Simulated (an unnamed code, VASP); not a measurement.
# Te2W in two plane-wave programs, part 2 of 2

One calculation is typed for both programs; each brings its own data sets. How far apart do they land? The cell is taken from a series of runs on this material, whose earlier steps may have relaxed, scaled, displaced or heated it; both programs get it as it stands.

VASP 6.6.1 and the unnamed code.

So far: The starting structure; VASP: zone-centre phonons, LDA.

## 3. The unnamed code: zone-centre phonons, LDA

Level of this step: the unnamed code beside VASP: Kohn-Sham DFT, plane waves, LDA (unnamed code).

The unnamed code runs on its PAW soft_1 files.

The same cell, functional (in two slightly different forms), mesh and smearing now go to the unnamed code, which takes its cutoff from its data sets.

input.yaml reads:

```yaml
crystal:
  lattice:
    - [3.4826735735, 0.0, 0.0]
    - [-1.7413367867, 3.0160837877, 0.0]
    - [0.0, 0.0, 30.424]
  atoms:
    - { symbol: W, position: [0.0, 0.0, 0.328687878] }
    - { symbol: Te, position: [0.3333333333, 0.6666666667, 0.3886020086] }
    - { symbol: Te, position: [0.6666666667, 0.3333333333, 0.2687737474] }
  periodic: [true, true, false]
kpoints:
  mp_grid: { grid: [15, 15, 1] }
hamiltonian:
  xc: lda
  pseudopotentials: { kind: paw, paw: { folder: soft_1 }, xc_functional: pbe }
scf:
  occupations: { method: methfessel_paxton, width: 0.2 }
output:
  eigenvalues: true
phonons:
  method: dfpt
```

The run is started by

```
dft run input.yaml --threads 4 --pin off --max-ram 16384MiB --backend cpu --events-out ev --progress --plain --runs-dir out
```

Numbers of over 12 decimals in the logs are rounded to 6 here.

Output:

```text
Warning: crystal.symmetry: narrowed to the stabiliser of the run's FFT grids — unitary ops 12 → 6. A phonons.method: dfpt run fills in the rows of the dynamical matrix that it does not solve by its symmetry operations, which is exact only for operations that map its FFT grids onto themselves: filled in by any other, the frequencies could depend on the order in which like atoms are typed, or, by more than the grids' own error, on where the crystal sits among the grids' points. Excluded: 6 operations. The run can therefore solve more perturbations, solve them on more k-points, or both, and cost more. [rest of the remark cut]
Engine: dft, aarch64-unknown-linux-gnu
Pseudopotentials: kind: paw
Pseudopotential: W, paw, valence charge 14, recommended cutoff 420 eV (normal), soft_1/W.paw
Pseudopotential: Te, paw, valence charge 16, recommended cutoff 420 eV (normal), soft_1/Te.paw
Functional definition: SPW92
  exchange = slater_x
  correlation = pw_c
Crystal: 3 atoms, lattice volume = 319.575 Å³
Basis set: ecut = 420 eV, 6215 PW (Γ), exchange–correlation on 48×48×432 points (8 copies of the dense FFT grid, shifted against one another)
Bands: 28, of which v1, the nominal top of the filled ones, is band 23 counted from 1 (22 counted from 0)
Symmetry: 12 space group operations
k-points: 64 of 225 (irreducible under 2 space group operations, time reversal used)
Non-local potential: W, projectors of the file, l = 0: 3, l = 1: 2, l = 2: 2, l = 3: 1
Non-local potential: Te, projectors of the file, l = 0: 2, l = 1: 2, l = 2: 2, l = 3: 1
PAW form: soft (Blöchl's): semilocal exchange-correlation on the pseudo side does not see the compensation charge
PAW frozen core: W, regenerated for the run's functional, and the local potential with it (the file was generated under x = pbe(κ = 0.804, μ = 0.219515), c = pbe(β = 0.066725))
PAW frozen core: Te, regenerated for the run's functional, and the local potential with it (the file was generated under x = pbe(κ = 0.804, μ = 0.219515), c = pbe(β = 0.066725))
PAW one-centre angular grid: W, 590 points (default); XC on 64 Gauss nodes
PAW one-centre angular grid: Te, 590 points (default); XC on 64 Gauss nodes
Initial density: superposition of atomic densities (neutral atoms: chi_scale 0, normalization atom)
Initial wavefunctions: pseudopotential atomic-orbital guess
Functional: x = slater, c = lda
SCF iter   1: F=—  HF=-23785.321721 eV  |F-HF|=—  |Δ(HF+E_count)|=         —  Δρ=1.45e-2  dr2=3.09e0  ethr=3.10e-3  ⟨swp⟩=15.4  Hψ=13914  notcnv=0
preconditioner: auto → LDOS  [metal: Δε(μ)=0.126 eV  Ē_g=7.722 eV  σ=0.200 eV  W_gap=0.48  n_scr=18 (ndim 8)  ℏωp=8.8 eV  f_vac=0.738  D(μ)=0.65/eV (n_scr^D=4)  β→1.0]
SCF iter   2: F=—  HF=-23786.034700 eV  |F-HF|=—  |Δ(HF+E_count)|=   7.13e-1  S|Δr|=    0.00e0  Δρ=2.16e-2  dr2=9.95e0  ethr=3.10e-3  ⟨swp⟩=5.4  Hψ=5643  notcnv=0  defer=3  recentre
SCF iter   3: F=—  HF=-23784.836956 eV  |F-HF|=—  |Δ(HF+E_count)|=    1.20e0  S|Δr|=    0.00e0  Δρ=4.93e-3  dr2=3.37e-1  ethr=3.10e-3  ⟨swp⟩=5.3  Hψ=5599  notcnv=0  defer=4
SCF iter   4: F=—  HF=-23784.785904 eV  |F-HF|=—  |Δ(HF+E_count)|=   5.11e-2  S|Δr|=    0.00e0  Δρ=6.16e-4  dr2=1.34e-3  ethr=7.33e-4  ⟨swp⟩=2.8  Hψ=3101  notcnv=0  defer=5
SCF iter   5: F=—  HF=-23784.785173 eV  |F-HF|=—  |Δ(HF+E_count)|=   7.31e-4  S|Δr|=    0.00e0  Δρ=1.62e-4  dr2=6.94e-5  ethr=2.92e-6  ⟨swp⟩=4.5  Hψ=4853  notcnv=0  defer=5
SCF iter   6: F=—  HF=-23784.785171 eV  |F-HF|=—  |Δ(HF+E_count)|=   2.06e-6  S|Δr|=    0.00e0  Δρ=3.63e-5  dr2=1.64e-6  ethr=1.51e-7  ⟨swp⟩=3.5  Hψ=4101  notcnv=0  defer=5
SCF iter   7: F=—  HF=-23784.785256 eV  |F-HF|=—  |Δ(HF+E_count)|=   8.50e-5  S|Δr|=    0.00e0  Δρ=1.12e-5  dr2=5.43e-7  ethr=3.56e-9  ⟨swp⟩=3.6  Hψ=4216  notcnv=0  defer=5
SCF iter   8: F=—  HF=-23784.785256 eV  |F-HF|=—  |Δ(HF+E_count)|=   2.79e-8  S|Δr|=    0.00e0  Δρ=2.67e-6  dr2=2.06e-8  ethr=1.18e-9  ⟨swp⟩=3.4  Hψ=4000  notcnv=0  defer=5
SCF iter   9: F=—  HF=-23784.785256 eV  |F-HF|=—  |Δ(HF+E_count)|=   1.88e-8  S|Δr|=    0.00e0  Δρ=5.20e-7  dr2=8.08e-10  ethr=4.49e-11  ⟨swp⟩=4.2  Hψ=4514  notcnv=0  defer=5
SCF iter  10: F=—  HF=-23784.785256 eV  |F-HF|=—  |Δ(HF+E_count)|=   5.97e-9  S|Δr|=    0.00e0  Δρ=1.25e-7  dr2=8.08e-11  ethr=1.76e-12  ⟨swp⟩=3.5  Hψ=3864  notcnv=0  defer=5
SCF iter  11: F=-23784.785256 eV  HF=-23784.785256 eV  |F-HF|=5.82e-11  |Δ(HF+E_count)|=   1.22e-9  S|Δr|=    0.00e0  Δρ=2.03e-8  dr2=9.27e-13  ethr=1.00e-12  ⟨swp⟩=17.0  Hψ=14324  notcnv=0
SCF 1 converged in 11 iterations: F = -23784.785256 eV  dr2 = 9.27e-13
  greatest PAW one-centre occupation: 0.999 electrons in one spin orbital (limit 2), on the W atom at site 0 (counted from 0), in its partial waves of l = 0
DFPT response loops at Γ: preconditioner auto → none (partly filled bands, converged f_vac=0.743); β = 0.50; Broyden in place of MSR1
SCF converged after 11 iterations
Stability not checked: this state was not tested for a lower state beside it, because cold or Methfessel-Paxton smearing, or corrected tetrahedra, fill the levels in a way that the test cannot read (fill_not_monotonic; see scf.lower_state_search)
Free energy (F): -23784.785256 eV
Harris-Foulkes:  -23784.785256 eV  (|F-HF|=5.82e-11)
Internal energy: -23784.787082 eV  (E = F + TS)
E sigma→0 (E₀):  -23784.785713 eV
Entropy (-TS):   0.001825 eV (0.608 meV/atom)
Fermi energy:    -4.230465 eV
Step filling:    the computed levels leave a gap of 0.0000 eV = 0.0 smearing widths at the electron count; against every level under it full and every level over it empty, smearing changes F+E_penalty+E_count by +0.467 meV and its σ→0 estimate by +0.011 meV
--- Per-component energies (eV) ---
  E_band       = -1417.831345
  E_kinetic    = 772.083419
  E_local      = -108617.974158  (includes V_loc(G=0)·N_el)
  E_nonlocal   = 125.140364
  E_hartree    = 53853.500014
  E_xc         = -510.041524
  E_vxc        = -437.006509  (∫ρ·V_xc dr)
  E_paw        = -17363.951297  (= ΣΔE_a)
  E_vpaw       = -967.074775  (= ΣTr[D̂ρ^β])
  E_aug_tail   = 0.000289  (compensation charges beyond the density's cutoff)
  E_ewald      = 47954.815278
  E_core_change = 1.640534  (= ΣΔE_core)
  E_smearing   = 0.001825  (= −TS)
  E_closure    = 0.000000  (closes the sum)
  Σ components = -23784.785256   (vs F -23784.785256, Δ=0.00e0)
--- Band table (eV; the first three rows and the last of 64) ---
  k-point 0: bands = [... 19 lower, -7.0786, -5.6428, -5.0332, -5.0332, -3.0676, -3.0676, -0.8915 (-0.8924°), -0.5356, ... 1 higher]
  k-point 1: bands = [... 19 lower, -6.7899, -5.6690, -5.1983, -5.1537, -3.3219, -2.9985, -0.9382 (-0.9383°), -0.7653, ... 1 higher]
  k-point 2: bands = [... 19 lower, -6.6364, -6.0143, -5.4635, -5.4054, -3.6717, -2.9025, -1.7367, -0.7727, ... 1 higher]
  k-point 63: bands = [... 19 lower, -8.0884, -7.8905, -6.9816, -4.5431, -4.1061, -2.8973, -2.7709, -0.8232, ... 1 higher]
  ° read free of the cell's end (the report's vacuum.weakly_bound_levels)
--- Phonons (Γ-DFPT): 6 representative perturbations + reference, on 64 of 225 k-points (Σ response iterations 24) ---
  ASR residual: 5.354e-5 → 0.000e0 eV/Å²; symmetrization residual: 3.020e-5 eV/Å²
  The last average, over the group as it would stand without the narrowing to the FFT grids, took up to 6.125e-6 eV/Å² of the zone centre's force constants
  ASR residual per site (eV/Å²): 5.35e-5 1.71e-5 6.55e-6
  Γ frequencies (cm⁻¹): 0.00 0.00 0.00 118.95 118.95 150.23 150.23 167.02 218.55
  non-analytic LO–TO correction: not included (Born effective charges unavailable; polar crystals: no LO–TO splitting at Γ)
```

Run time: 95 s. Hardware: 4 threads of Arm Neoverse V2, shared host; peak memory 1.9 GiB.

Reading the cycles: dr2 is the Hartree energy of the density residual (eV), the measure of convergence; HF is the Harris–Foulkes estimate of the energy, which meets the free energy F at convergence.

## 4. Comparison

Known differences besides the potentials themselves: the two LDA forms differ slightly; the unnamed code cuts the interaction across the vacuum, VASP repeats the sheet with a dipole correction (LDIPOL); the data sets hold 46 valence electrons in the unnamed code (on its PAW soft_1 files) and 18 in VASP; the cutoff is 420 eV in the unnamed code and 600 eV in VASP; VASP's log shows a relativistic correction to its local exchange, the unnamed code's none. Total energies have different zeros and are not compared.

Compared:

| quantity | unnamed code | VASP | difference |
| --- | --- | --- | --- |
| frequency 1 of the sorted lists (cm⁻¹) | 0.0 | -26.7 | +26.7 |

That frequency is where the two lists differ most. Here are all the zone-centre modes by rising frequency (cm⁻¹; imaginary ones negative). Three are rigid translations and should lie at zero:

| program | modes |
| --- | --- |
| unnamed code | 0.0, 0.0, 0.0, 119.0, 119.0, 150.2, 150.2, 167.0, 218.6 |
| VASP | -26.7, 0.0, 0.0, 118.9, 118.9, 149.5, 149.5, 168.5, 224.5 |

Not compared: the zone-centre modes one by one (VASP has an acoustic mode far from zero). Where the cell holds vacuum, a pressure given here is an average over it and none of the material.

## 5. What came out

| Quantity | Value |
| --- | --- |
| difference in frequency 1 of the sorted lists (zone-centre phonons, LDA) | 27 cm⁻¹ |

**Reading.** The difference in frequency 1 of the sorted lists is 27 cm⁻¹ (zone-centre phonons, LDA). The data sets hold unlike numbers of valence electrons (46 in the unnamed code and 18 in VASP), so part of the differences may come from the potentials. What causes the difference of the zone-centre phonons, LDA pair stays open here. Such differences can come from data sets, numerical settings and the points named under the comparisons, not from the functional's error against experiment.

## Correction: the dipole correction in a response run

The run discussed here is shown in an earlier part, not in this one.

The input of VASP's phonon run of Te2W at LDA combines linear response (IBRION = 8) with the dipole correction (LDIPOL). VASP doesn't warn of that, but in this version the combination can spoil the modes that move atoms along the normal. The modes show it: a free slab can be moved in any direction at no cost, so three of them must be zero, yet only two lie within 10 cm⁻¹ of zero.

The rerun leaves the dipole correction out. Changes to INCAR:

```diff
-LDIPOL = .TRUE.
-IDIPOL = 3
-DIPOL = 0.5 0.5 0.329
-LVHAR = .TRUE.
-KPAR = 2
+KPAR = 8
```

KPAR shares the k points among the ranks. The runs of the test:

| run | LDIPOL |
| --- | --- |
| first run | on |
| rerun | off |
| finite displacements | on |

The modes in cm⁻¹, with imaginary ones negative and each column sorted, so that a row need not be the same vibration throughout:

| no. | first run | rerun | finite displacements | unnamed code, unchanged |
| --- | --- | --- | --- | --- |
| 1 | -26.7 | -0.1 | 0.0 | 0.0 |
| 2 | 0.0 | 0.0 | 0.0 | 0.0 |
| 3 | 0.0 | 0.0 | 0.0 | 0.0 |
| 4 | 118.9 | 118.9 | 118.9 | 119.0 |
| 5 | 118.9 | 118.9 | 118.9 | 119.0 |
| 6 | 149.5 | 149.5 | 149.5 | 150.2 |
| 7 | 149.5 | 149.5 | 149.5 | 150.2 |
| 8 | 168.5 | 168.4 | 168.4 | 167.0 |
| 9 | 224.5 | 218.1 | 218.1 | 218.6 |

Finite displacements (IBRION = 6) are an independent check, and do work with the dipole correction. Row by row, the rerun and that check differ by at most 0.1 cm⁻¹. The first run was on 2 MPI ranks of Intel Xeon 6975P-C (Granite Rapids), shared host. The new runs used another build of VASP 6.6.1, on 8 MPI ranks of AMD EPYC (Zen 4) in a virtual machine, shared host.

Row by row, the first run and the rerun differ most at no. 1 (-26.7 against -0.1 cm⁻¹) and no. 9 (224.5 against 218.1 cm⁻¹). Row by row, the rerun and the unnamed code differ by at most 1.5 cm⁻¹. The new values replace the first ones. The other numbers above are still those of the first settings.

[Lines on the potential files, build, host, timing and source positions are cut from VASP's logs without a mark.]

[Logs are printed without paths, hosts, clocks, repeated set-up lines and the standing remarks that a program may print on its own settings, such as how far it seeks lower states.]

[Hosts, paths, dates, database ids (printed as entryN), source tags and the programs' standing remarks are cut or masked in the printed files.]

[VASP runs that did not converge can be left out without a line of their own.]
